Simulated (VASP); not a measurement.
Wanted: the native input for a VASP 6.6.1 run.

```yaml
Task: relaxation of cell and atoms
Functional: PBE
Potentials_or_basis: VASP PAW PBE potentials, release 64 (Ir, Pt)
Cutoff: 600 eV
k_mesh: 12 × 12 × 4
Occupations: gaussian, width 0.1 eV
Spin: no spin polarisation
Dipole_correction: no
Further_INCAR_settings: ALGO = Fast; EDIFF = 1e-06; IBRION = 2; EDIFFG = -0.01; NSW = 100; ISIF = 3
```

The structure of Ir4Pt lies in POSCAR:

```
Ir4Pt
1.0
    2.7655435530      0.0000000000      0.0000000000
   -1.3827717765      2.3950309722      0.0000000000
    0.0000000000      0.0000000000     11.1664413295
Ir Pt
4 1
Direct
    0.3333333333      0.6666666667      0.7942504156
    0.3333333333      0.6666666667      0.4000701005
    0.6666666667      0.3333333333      0.2057495844
    0.6666666667      0.3333333333      0.5999298995
    0.0000000000      0.0000000000      0.0000000000
```

One way to write it, as run:

INCAR

```
PREC = Accurate ; ENCUT = 600
EDIFF = 1E-6 ; ISMEAR = 0
SIGMA = 0.1 ; LREAL = F
LASPH = T ; NELM = 60
ALGO = Fast ; ISIF = 3
LWAVE = F ; LCHARG = F
GGA = PE ; IBRION = 2
NSW = 100 ; EDIFFG = -0.01
```

KPOINTS

```
regular mesh
0
Gamma
  12 12 4
```

Potentials or basis: VASP PAW PBE potentials, release 64 (Ir, Pt).

Command:

```bash
$ cat potpaw_PBE.64/Ir/POTCAR potpaw_PBE.64/Pt/POTCAR > POTCAR
$ mpirun -np 1 vasp_std > vasp.out
```

Results of the run:

| Item | Value |
| --- | --- |
| Relaxed volume | 14.76 Å³/atom |
| Relaxed cell | a = 2.757 Å, b = 2.757 Å, c = 11.208 Å, α = 90.00°, β = 90.00°, γ = 120.00° |
| Space group after relaxing (to 0.05 Å) | P-3m1 (No. 164) |
| Energy gained by relaxing | 1.6 meV/atom |
| Ionic steps | 10 |
| Pressure after relaxing | 0.0 GPa |
| Largest force after relaxing | 0.008 eV/Å |

Run time: 19 min on 1 thread of Intel(R) Xeon(R) Platinum 8259CL CPU @ 2.50GHz (Skylake/Cascade Lake), with other jobs on the host, peak memory 0.35 GiB.

Checking the settings:

There is a warning in the output of the VASP run above:

```
Your highest band is occupied at some k-points! Unless you are
performing a calculation for an insulator or semiconductor, without
unoccupied bands, you have included TOO FEW BANDS!! Please increase
the parameter NBANDS in file INCAR to ensure that the highest band
is unoccupied at all k-points. It is always recommended to include
a few unoccupied bands to accelerate the convergence of
molecular-dynamics runs (even for insulators or semiconductors),
since the presence of unoccupied bands improves wavefunction
prediction and helps to suppress 'band-crossings'.
```

With 27 bands the highest one wasn't always empty. A run without an empty band can't tell whether further states should be occupied, and if they should, its results are off.

So the calculation was run again with this line in the INCAR, and nothing else changed:

```
NBANDS = 38
```

The warning no longer appears.

|  | first run | second run |
| --- | --- | --- |
| relaxed volume per atom (Å³) | 14.76 | 14.76 |
| relaxed length of the first cell vector (Å) | 2.757 | 2.758 |
| relaxed length of the third cell vector (Å) | 11.208 | 11.209 |

Here the values hardly move, which could only be known by checking.

Both runs used VASP 6.6.1, the later one in a build with local bug fixes. The second took 9.5 min on one core of an Intel Xeon 6975P-C, on a shared host.
